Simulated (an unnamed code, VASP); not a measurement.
# Cross-check of Au (Au(100) film of 3 layers) between VASP and the unnamed code, part 2 of 2

Wanted: the spread between two codes on one cell, functional and k mesh. Of the first pair: The structure shown is the start of the unnamed-code relaxation below; VASP solves that cell, so the two are compared at the walk's first step.

VASP 6.6.1 and the unnamed code.

So far. Step 6 (VASP: single point, PBE, relaxed cell, pair 2): The run ends at a pressure of -0.05 GPa, with forces up to 0.0073 eV/Å.

## Step 7: Comparison

What differs besides the data sets and the points named for the pairs above, as far as they apply: the data sets hold 57 valence electrons in the unnamed code (on its PAW soft_1 files) and 33 in VASP. Total energies have different zeros and are not compared.

The largest component of a force difference here is 7 meV/Å. Where the cell holds vacuum, a pressure given here is an average over it and none of the material.

## Step 8: unnamed code: relaxation, PBE

This run makes the geometry at which the two programs are then compared.

The structure compared here is the end of the unnamed-code relaxation.

input.yaml reads:

```yaml
crystal:
  lattice:
    - [2.7964637745, 0.0, 0.0]
    - [0.0, 2.7964637745, 0.0]
    - [0.0, 0.0, 31.9599997232]
  atoms:
    - { symbol: Au, position: [0.0, 0.0, 0.1665186297] }
    - { symbol: Au, position: [0.5, 0.5, 0.2359199019] }
    - { symbol: Au, position: [0.0, 0.0, 0.3053211741] }
  periodic: [true, true, false]
kpoints:
  mp_grid: { grid: [10, 10, 1] }
hamiltonian:
  xc: pbe
  pseudopotentials: { kind: paw, paw: { folder: soft_1 } }
scf:
  occupations: { method: methfessel_paxton, width: 0.2 }
output:
  forces: true
  stress: true
  eigenvalues: true
  write_density: true
  write_potential: true
  elf: true
  volumetric_format: npy
relax:
  adjacent_minimum: "off"
  f_tol: 0.001
  max_steps: 60
  cell: { stress_2d_tol: 0.002 }
```

Launch:

```console
$ dft run input.yaml --threads 4 --pin off --max-ram 20480MiB --backend cpu --events-out ev --progress --plain --runs-dir out
```

Numbers of over 12 decimals in the logs are rounded to 6 here.

The program printed:

```text
[...]
Crystal: 3 atoms, lattice volume = 249.934 Å³
Basis set: ecut = 420 eV, 4951 PW (Γ), exchange–correlation on 40×40×432 points (8 copies of the dense FFT grid, shifted against one another)
Bands: 35, of which v1, the nominal top of the filled ones, is band 29 counted from 1 (28 counted from 0)
Symmetry: 16 space group operations
[...]
k-points: 21 of 100
[...]
° read free of the cell's end (the report's vacuum.weakly_bound_levels)
--- Relaxed structure (4 steps of the walk, 3 accepted, 1 SCFs on fresh bases) ---
[...]
cell:  # Å, volume = 249.9864 Å³
    - [2.796757, 0, 0]
    - [0, 2.796757, 0]
    - [0, 0, 31.9599997232]
  atoms:
    - { symbol: Au, position: [0, 0, 0.166545] }
    - { symbol: Au, position: [0.500000, 0.500000, 0.2359199019] }
    - { symbol: Au, position: [0, 0, 0.305294] }
[key lines of the parts left out:]
SCF converged after 7 iterations
Free energy (F): -39452.828812 eV
Fermi energy:    -5.268923 eV
P = ½ c Tr σ = 0.0012 N/m
```

Elapsed: 23 s, on 4 threads of Arm Neoverse V1, shared host; peak memory 0.63 GiB.

## Step 9: VASP: single point, PBE, relaxed cell, pair 3

The same cell, functional, mesh and smearing now go to VASP, with its own data sets.

INCAR reads:

```
SYSTEM = Au
PREC = Accurate
ENCUT = 400
EDIFF = 1E-06
NELM = 120
ISMEAR = 1
SIGMA = 0.2
LREAL = .FALSE.
ALGO = Normal
GGA = PE
NBANDS = 22
LASPH = .TRUE.
LORBIT = 11
LWAVE = .FALSE.
LCHARG = .FALSE.
ISIF = 2
LDIPOL = .TRUE.
IDIPOL = 3
DIPOL = 0.5 0.5 0.236
LVHAR = .TRUE.
GGA_COMPAT = .FALSE.
NELMDL = -8
KPAR = 2
```

POSCAR reads:

```
Au
1.0
    2.7967574348      0.0000000000      0.0000000000
    0.0000000000      2.7967574348      0.0000000000
    0.0000000000      0.0000000000     31.9599997232
Au
3
Direct
    0.0000000000      0.0000000000      0.1665454453
    0.5000000000      0.5000000000      0.2359199019
    0.0000000000      0.0000000000      0.3052943585
```

KPOINTS reads:

```
Automatic mesh
0
Gamma
10 10 1
0 0 0
```

PAW data sets: Au (PBE family, release 64).

Launch:

```console
$ mpirun -np 2 vasp_std
```

The program printed:

```text
[... set-up lines as in an earlier step ...]
 entering main loop
       N       E                     dE             d eps       ncg     rms          rms(c)
DAV:   1     0.211511364693E+03    0.21151E+03   -0.10743E+04   932   0.932E+02
DAV:   2     0.184134717226E+01   -0.20967E+03   -0.19803E+03  1376   0.206E+02
DAV:   3    -0.945275985501E+01   -0.11294E+02   -0.10983E+02  1092   0.518E+01
DAV:   4    -0.960067132733E+01   -0.14791E+00   -0.14772E+00  1166   0.658E+00
[...]
DAV:  19    -0.886933266338E+01   -0.11178E-04   -0.15805E-06   750   0.307E-03    0.438E-04
DAV:  20    -0.886933513117E+01   -0.24678E-05   -0.11707E-07   744   0.162E-03    0.252E-04
DAV:  21    -0.886933611541E+01   -0.98424E-06   -0.56643E-08   696   0.948E-04
   1 F= -.88693361E+01 E0= -.88696304E+01  d E =0.882910E-03
```

OUTCAR, selected parts (step 9):

```text
  Total       -0.0747757     -0.0747757     -0.0689602      0.0000000      0.0000000      0.0000000
  in kB       -0.4792420     -0.4792420     -0.4419702      0.0000000      0.0000000      0.0000000
  external PRESSURE =      -0.4668181 kB  Pullay stress =       0.0000000 kB

 POSITION                                       TOTAL-FORCE (eV/Angst)
 -----------------------------------------------------------------------------------
      0.00000      0.00000      5.32279         0.000000      0.000000      0.006901
      1.39838      1.39838      7.54000         0.000000      0.000000     -0.000000
      0.00000      0.00000      9.75721         0.000000     -0.000000     -0.006901
 -----------------------------------------------------------------------------------
    total drift:                                0.000000      0.000000      0.000044

  FREE ENERGIE OF THE ION-ELECTRON SYSTEM (eV)
  ---------------------------------------------------
  free  energy   TOTEN  =        -8.8693361154 eV

  energy  without entropy=       -8.8702190252  energy(sigma->0) =       -8.86963042

[... 1 part as in an earlier step ...]

[... 2 further parts left out ...]
[key lines of the parts left out:]
E-fermi :  -2.3176
```

The run ends at a pressure of -0.05 GPa, with forces up to 0.0069 eV/Å.

## Step 10: Side by side

What differs besides the data sets and the points named for the pairs above, as far as they apply: the data sets hold 57 valence electrons in the unnamed code (on its PAW soft_1 files) and 33 in VASP. Total energies have different zeros and are not compared.

The largest component of a force difference here is 7 meV/Å. Where the cell holds vacuum, a pressure given here is an average over it and none of the material.

## Step 11: Results

```json
{
  "r.m.s. force difference (single point, PBE, start cell, pair 1)": "4.8 meV/Å",
  "r.m.s. force difference (single point, PBE, relaxed cell, pair 2)": "3.3 meV/Å",
  "r.m.s. force difference (single point, PBE, relaxed cell, pair 3)": "3.3 meV/Å"
}
```

**Reading.** The r.m.s. force difference is 4.8 meV/Å (single point, PBE, start cell, pair 1), within the 12 meV/Å picked in this series as the mark of a large difference. The data sets hold unlike numbers of valence electrons (57 in the unnamed code and 33 in VASP), so part of the differences may come from the potentials. Such differences can come from data sets, numerical settings and the points named under the comparisons, not from the functional's error against experiment.

[Lines on the potential files, build, host, timing and source positions are cut from VASP's logs without a mark.]

[Logs are printed without paths, hosts, clocks, repeated set-up lines and the standing remarks that a program may print on its own settings, such as how far it seeks lower states.]

[Hosts, paths, dates, database ids (printed as entryN), source tags and the programs' standing remarks are cut or masked in the printed files.]
